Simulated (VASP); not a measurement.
Input of a VASP 6.6.1 run:

The input INCAR:

```
PREC = Accurate ; ENCUT = 600
EDIFF = 1E-6 ; ISMEAR = 0
SIGMA = 0.1 ; LREAL = F
LASPH = T ; NELM = 80
ALGO = Fast ; ISIF = 3
LWAVE = F ; LCHARG = F
GGA = PE ; IBRION = 2
NSW = 100 ; EDIFFG = -0.01
```

The input KPOINTS:

```
regular mesh
0
Gamma
  8 8 8
```

The input POSCAR:

```
YHfF3
1.0
    4.4347293659      0.0000000000      0.0000000000
    0.0000000000      4.4347293659      0.0000000000
    0.0000000000      0.0000000000      4.4347293659
Y Hf F
1 1 3
Direct
    0.5000000000      0.5000000000      0.5000000000
    0.0000000000      0.0000000000      0.0000000000
    0.5000000000      0.0000000000      0.0000000000
    0.0000000000      0.5000000000      0.0000000000
    0.0000000000      0.0000000000      0.5000000000
```

Potentials or basis: VASP PAW PBE potentials, release 64 (Y_sv, Hf_pv, F).

The run is started by

```bash
$ cat potpaw_PBE.64/Y_sv/POTCAR potpaw_PBE.64/Hf_pv/POTCAR potpaw_PBE.64/F/POTCAR > POTCAR
$ mpirun -np 1 vasp_std > vasp.out
```

(1) Predict the relaxed cell.

(2) What does it give for the relaxed volume?

(3) Estimate the space group after relaxing (to 0.05 Å).

Results:

(1) a = 4.396 Å, b = 4.396 Å, c = 4.396 Å, α = 90.00°, β = 90.00°, γ = 90.00°.

(2) 16.99 Å³/atom.

(3) Pm-3m (No. 221).

Timing: the PBE cell relaxation behind this (5 atoms in its input) took 5.7 min on one MPI rank of AMD EPYC 7R13 (Zen 3). The host was shared with other jobs, which can slow a run.

Follow-up:

The output of the VASP run above holds a warning:

```
Your highest band is occupied at some k-points! Unless you are
performing a calculation for an insulator or semiconductor, without
unoccupied bands, you have included TOO FEW BANDS!! Please increase
the parameter NBANDS in file INCAR to ensure that the highest band
is unoccupied at all k-points. It is always recommended to include
a few unoccupied bands to accelerate the convergence of
molecular-dynamics runs (even for insulators or semiconductors),
since the presence of unoccupied bands improves wavefunction
prediction and helps to suppress 'band-crossings'.
```

With 25 bands the highest one wasn't always empty. A run without an empty band can't tell whether further states should be occupied, and if they should, its results are off.

So the calculation was run again with this line in the INCAR, and nothing else changed:

```
NBANDS = 35
```

The warning no longer appears.

|  | first run | second run |
| --- | --- | --- |
| relaxed volume per atom (Å³) | 16.99 | 16.99 |
| relaxed length of the first cell vector (Å) | 4.396 | 4.396 |

Here the values hardly move, which could only be known by checking.

Both runs used VASP 6.6.1, the later one in a build with local bug fixes. The second took 251 s on one core of an Intel Xeon Platinum 8375C, on a shared host.
